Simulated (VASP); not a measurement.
# Si3Ge (P-6m2) in VASP: notebook, part 2 of 2

VASP 6.6.1. Earlier steps stand in the parts before.

## (4) Relaxation of cell and atoms, PBE

This run uses another cell than the first one, of 16.60 Å³/atom.

File INCAR:

```
SYSTEM = Si3Ge
PREC = Accurate
ENCUT = 500
EDIFF = 1E-7
ISMEAR = 0
SIGMA = 0.1
LREAL = .False.
LASPH = .True.
NELM = 120
ALGO = Normal
ISIF = 3
LWAVE = .False.
LCHARG = .False.
GGA = PE
IBRION = 2
NSW = 100
EDIFFG = -0.01
GGA_COMPAT = .False.
NELMIN = 4
```

File KPOINTS:

```
Automatic mesh
0
Gamma
  18 18 4
  0 0 0
```

File POSCAR:

```
Si3Ge
1.0
    2.6507902280      0.0000000000      0.0000000000
   -1.3253951140      2.2956516775      0.0000000000
    0.0000000000      0.0000000000     10.9146045709
Si Ge
3 1
Direct
    0.3333333333      0.6666666667      0.7621884393
    0.3333333333      0.6666666667      0.2378115607
    0.6666666667      0.3333333333      0.0000000000
    0.6666666667      0.3333333333      0.5000000000
```

Potentials or basis: VASP PAW PBE potentials, release 64 (Si, Ge_d).

Started as:

```
> cat potpaw_PBE.64/Si/POTCAR potpaw_PBE.64/Ge_d/POTCAR > POTCAR
> mpirun -np 1 vasp_std > vasp.out
```

OUTCAR:

```text
SYSTEM = Si3Ge
   PREC = Accurate
   ENCUT = 500
   EDIFF = 1E-7
   ISMEAR = 0
   LREAL = .False.
   LASPH = .True.
   NELM = 120
   ISIF = 3
   GGA = PE
   IBRION = 2
   NSW = 100
   EDIFFG = -0.01
   NELMIN = 4

 ion  position               nearest neighbor table
   1  0.333  0.667  0.762-   3 3.01   3 3.01   3 3.01
   2  0.333  0.667  0.238-   3 3.01   3 3.01   3 3.01
   3  0.667  0.333  0.000-   1 3.01   2 3.01   1 3.01   2 3.01   1 3.01   2 3.01
   4  0.667  0.333  0.500-

  LATTYP: Found a hexagonal cell.
 ALAT       =     2.6507902280
 C/A-ratio  =     4.1174908733

  Lattice vectors:

 A1 = (   2.6507902280,   0.0000000000,   0.0000000000)
 A2 = (  -1.3253951140,   2.2956516775,   0.0000000000)
 A3 = (   0.0000000000,   0.0000000000,  10.9146045709)

Analysis of symmetry for initial positions (statically):
[... 378 lines left out ...]

  energy without entropy =      -18.73715520  energy(sigma->0) =      -18.74149309

 E-fermi :   8.8923     XC(G=0): -11.1688

 val. band max:        8.8890808358   @ k =   0.4444   0.0556   0.2500
 cond. band min:       8.9147037962   @ k =   0.2222   0.2222   0.2500
 fundamental gap:      0.0256229604
 Fermi energy:         8.8923484853

 k-point     1 :       0.0000    0.0000    0.0000
  band No.  band energies     occupation
      1     -15.9052      2.00000
      2     -15.8819      2.00000
      3     -15.8819      2.00000
      4     -15.7868      2.00000
      5     -15.7868      2.00000
      6      -5.0314      2.00000
[... 457 lines left out ...]
      4     -15.7862      2.00000
      5     -15.7440      2.00000
      6       0.0077      2.00000
[... 9 lines left out ...]
     16      10.3756      0.00000
     17      11.0004      0.00000

 [... further k-points ...]

------------------------ aborting loop because EDIFF is reached ----------------------------------------

  FORCE on cell =-STRESS in cart. coord.  units (eV):
  Direction    XX          YY          ZZ          XY          YZ          ZX
  --------------------------------------------------------------------------------------
  -------------------------------------------------------------------------------------
  Total       -0.0219331     -0.0219331     -0.0214339      0.0000000     -0.0000000      0.0000000
  in kB       -0.5552468     -0.5552468     -0.5426088      0.0000000     -0.0000000      0.0000000
  external PRESSURE =      -0.5510341 kB  Pullay stress =       0.0000000 kB
[... 19 lines left out ...]
  FREE ENERGIE OF THE ION-ELECTRON SYSTEM (eV)
  ---------------------------------------------------
  free  energy   TOTEN  =       -18.7458309728 eV

  energy  without entropy=      -18.7371551977  energy(sigma->0) =      -18.74149309

 reached required accuracy - stopping structural energy minimisation
```

OSZICAR:

```text
N       E                     dE             d eps       ncg     rms          rms(c)
DAV:   1     0.135161571159E+03    0.13516E+03   -0.12277E+04  3941   0.265E+03
DAV:   2    -0.147822755098E+01   -0.13664E+03   -0.13406E+03  4086   0.473E+02
[... 148 lines left out ...]
  14 F= -.18745817E+02 E0= -.18741418E+02  d E =-.470344E-03
       N       E                     dE             d eps       ncg     rms          rms(c)
DAV:   1    -0.187459374804E+02   -0.12048E-03   -0.26282E-03  4893   0.462E-01    0.582E-02
DAV:   2    -0.187458634923E+02    0.73988E-04   -0.12705E-04  5854   0.146E-01    0.347E-02
DAV:   3    -0.187458313297E+02    0.32163E-04   -0.60338E-05  4915   0.105E-01    0.675E-03
DAV:   4    -0.187458309300E+02    0.39975E-06   -0.83037E-06  5569   0.214E-02    0.284E-03
DAV:   5    -0.187458309728E+02   -0.42822E-07   -0.63070E-07  4562   0.784E-03
  15 F= -.18745831E+02 E0= -.18741493E+02  d E =-.484337E-03
```

It took 21 min on 1 thread of Intel Xeon Platinum 8375C at 2.90GHz (Ice Lake), shared host; peak memory 0.27 GiB.

Results:

```yaml
Free_energy: -18.7458 eV
Relaxed_volume: 15.82 Å³/atom
Relaxed_cell: a = 2.801 Å, b = 2.801 Å, c = 9.317 Å, α = 90.00°, β = 90.00°, γ = 120.00°
Space_group_after_relaxing_to_0.1_Å: P-6m2 (No. 187)
Energy_gained_by_relaxing: 79.1 meV/atom
Ionic_steps: 15
Pressure_after_relaxing: -0.1 GPa
Largest_force_after_relaxing: 0.006 eV/Å
```

Forces in eV/Å, atoms in the order of the input:
```
Si   0.000  0.000  0.006
Si   0.000  0.000 -0.006
Si   0.000  0.000  0.000
Ge   0.000  0.000  0.000
```

Step by step:
```tsv
step	energy change (eV)	largest force (eV/Å)	pressure (GPa)	volume (Å³)
1	0.0000	0.1311	-0.42	66.42
2	-0.1441	0.0561	-1.40	65.93
3	-0.1985	0.1132	-1.64	65.57
4	-0.2908	0.1306	-1.59	64.70
5	-0.2491	0.1674	1.31	62.32
6	-0.2545	0.0663	0.77	62.66
7	-0.3106	0.1178	-0.83	63.76
8	-0.3101	0.1357	-0.91	63.84
9	-0.3130	0.0651	0.74	62.55
10	-0.3137	0.0892	0.23	62.94
11	-0.3150	0.0534	0.17	63.04
12	-0.3157	0.0282	0.00	63.25
13	-0.3158	0.0059	0.03	63.19
14	-0.3162	0.0074	-0.09	63.30
15	-0.3162	0.0056	-0.06	63.29
```

Final structure:
```
Si Ge
1.0
     2.80060    0.00000    0.00000
    -1.40030    2.42539    0.00000
     0.00000    0.00000    9.31732
Si Ge
3 1
Direct
  0.33333 0.66667 0.76779
  0.33333 0.66667 0.23221
  0.66667 0.33333 0.00000
  0.66667 0.33333 0.50000
```

Levels at points of the mesh, in eV from the Fermi level:
```
           k point  band 10  band 11  band 12  band 13  band 14  band 15  band 16  band 17
(0.00, 0.00, 0.00)    -6.38     0.93     1.19     7.59     7.59     8.93     8.93     9.18
(0.50, 0.00, 0.00)    -5.55    -5.52    -1.73    -1.63    -1.22     0.58     3.00     4.63
(0.00, 0.00, 0.50)    -3.58    -3.02     5.48     6.51     7.65     7.65     8.62     8.62
(0.50, 0.00, 0.50)    -4.92    -4.00    -3.82    -3.10     1.56     2.40     2.79     3.11
```

Caveat: the highest band isn't always empty, so the run may have too few bands.

## (5) Relaxation of cell and atoms, PBE

File INCAR:

```
ALGO     = Normal         # electronic algorithm
EDIFF    = 1E-7           # SCF threshold, eV
EDIFFG   = -0.01          # ionic threshold
ENCUT    = 500            # plane-wave cutoff, eV
GGA      = PE             # functional
GGA_COMPAT= F            
IBRION   = 2              # ionic algorithm
ISIF     = 3              # what is computed and relaxed
ISMEAR   = 0              # smearing method
LASPH    = T              # aspherical terms in the spheres
LCHARG   = F              # write CHGCAR
LREAL    = F              # projectors in reciprocal space
LWAVE    = F              # write WAVECAR
NELM     = 120            # most SCF steps
NELMIN   = 4            
NSW      = 100            # ionic steps
PREC     = Accurate       # precision mode
SIGMA    = 0.1            # smearing width, eV
```

File KPOINTS:

```
k-points
0
Gamma
  18 18 6
```

File POSCAR:

```
Si3Ge
1.0
    2.8006392271      0.0000000000      0.0000000000
   -1.4003196136      2.4254247175      0.0000000000
    0.0000000000      0.0000000000      9.3131206294
Si Ge
3 1
Direct
    0.3333333333      0.6666666667      0.7677469060
    0.3333333333      0.6666666667      0.2322530940
    0.6666666667      0.3333333333      0.0000000000
    0.6666666667      0.3333333333      0.5000000000
```

Started as:

```
> cat potpaw_PBE.64/Si/POTCAR potpaw_PBE.64/Ge_d/POTCAR > POTCAR
> mpirun -np 1 vasp_std > vasp.out
```

Run time: 4.3 min. Hardware: 1 thread of Intel Xeon Platinum 8375C at 2.90GHz (Ice Lake), shared host; peak memory 0.28 GiB.

Results (log left out):

- Free energy: -18.7495 eV
- Relaxed volume: 15.83 Å³/atom
- Relaxed cell: a = 2.802 Å, b = 2.802 Å, c = 9.309 Å, α = 90.00°, β = 90.00°, γ = 120.00°
- Space group after relaxing (to 0.1 Å): P-6m2 (No. 187)
- Energy gained by relaxing: 0.0 meV/atom
- Ionic steps: 2
- Pressure after relaxing: 0.0 GPa

Stress tensor (GPa, compression positive):
```
 0.03  0.00  0.00
 0.00  0.03  0.00
 0.00  0.00 -0.06
```

Final structure:
```xyz
4
Lattice="2.8021 0.0000 0.0000 -1.4011 2.4267 0.0000 0.0000 0.0000 9.3091" Properties=species:S:1:pos:R:3 pbc="T T T"
Si    0.0000    1.6178    7.1473
Si    0.0000    1.6178    2.1618
Si    1.4011    0.8089    0.0000
Ge    1.4011    0.8089    4.6545
```

Levels at points of the mesh, in eV from the Fermi level:
| k point | band 11 | band 12 | band 13 | band 14 | band 15 | band 16 |
| --- | --- | --- | --- | --- | --- | --- |
| (0.00, 0.00, 0.00) | 0.91 | 1.17 | 7.51 | 7.51 | 8.86 | 8.86 |
| (0.50, 0.00, 0.00) | -5.57 | -1.77 | -1.66 | -1.27 | 0.54 | 2.93 |
| (0.00, 0.00, 0.50) | -3.05 | 5.46 | 6.49 | 7.58 | 7.58 | 8.55 |
| (0.50, 0.00, 0.50) | -4.04 | -3.87 | -3.14 | 1.52 | 2.36 | 2.75 |

Caveat: the highest band isn't always empty, so the run may have too few bands.

## (6) The runs side by side

| task | cell | k mesh | gap on the mesh (eV) | pressure (GPa) | relaxed volume (Å³/atom) |
| --- | --- | --- | --- | --- | --- |
| single point | a = 2.801, b = 2.801, c = 9.313 Å, angles 90.0, 90.0, 120.0°, 4 atoms, atomic positions A | 18 × 18 × 4 | none | -0.1 | - |
| single point | a = 2.803, b = 2.803, c = 9.308 Å, angles 90.0, 90.0, 120.0°, 4 atoms, atomic positions A | 18 × 18 × 6 | none | -0.1 | - |
| relaxation of cell and atoms | relaxed from a = 2.651, b = 2.651, c = 10.915 Å, angles 90.0, 90.0, 120.0°, 4 atoms, atomic positions B | 18 × 18 × 4 | - | -0.1 | 15.82 |
| relaxation of cell and atoms | relaxed from a = 2.801, b = 2.801, c = 9.313 Å, angles 90.0, 90.0, 120.0°, 4 atoms, atomic positions A | 18 × 18 × 6 | - | 0.0 | 15.83 |

Alike in all rows: level PBE; potentials or basis VASP PAW PBE potentials, release 64 (Si, Ge_d); no spin polarisation; cutoff (eV) 500; smearing gaussian 0.1 eV.

Caveats: the highest band isn't always empty, so the run may have too few bands (at least some runs).

Total energies depend on the potentials used, so only differences within one code and one set of settings carry meaning.

The gap in the log of VASP goes by the Fermi energy; the results here count the filled bands.

A second look at the settings:

There is a warning in the output of one of the VASP runs behind these results (Si3Ge, PBE, 18×18×4 mesh):

```
Your highest band is occupied at some k-points! Unless you are
performing a calculation for an insulator or semiconductor, without
unoccupied bands, you have included TOO FEW BANDS!! Please increase
the parameter NBANDS in file INCAR to ensure that the highest band
is unoccupied at all k-points. It is always recommended to include
a few unoccupied bands to accelerate the convergence of
molecular-dynamics runs (even for insulators or semiconductors),
since the presence of unoccupied bands improves wavefunction
prediction and helps to suppress 'band-crossings'.
```

With 17 bands the highest one wasn't always empty. A run without an empty band can't tell whether further states should be occupied, and if they should, its results are off.

So the calculation was run again with this line in the INCAR, all else as before:

```
NBANDS = 24
```

The warning no longer appears.

|  | first run | second run |
| --- | --- | --- |
| energy per atom, σ → 0 (eV) | -4.6854 | -4.6854 |
| relaxed volume per atom (Å³) | 15.82 | 15.81 |
| relaxed length of the first cell vector (Å) | 2.801 | 2.799 |
| relaxed length of the third cell vector (Å) | 9.317 | 9.318 |

Here the values hardly move, which could only be known by checking.

Both runs used VASP 6.6.1, the later one in a build with local bug fixes. The second took 13 min on one core of an Intel Xeon 6975P-C, on a shared host.
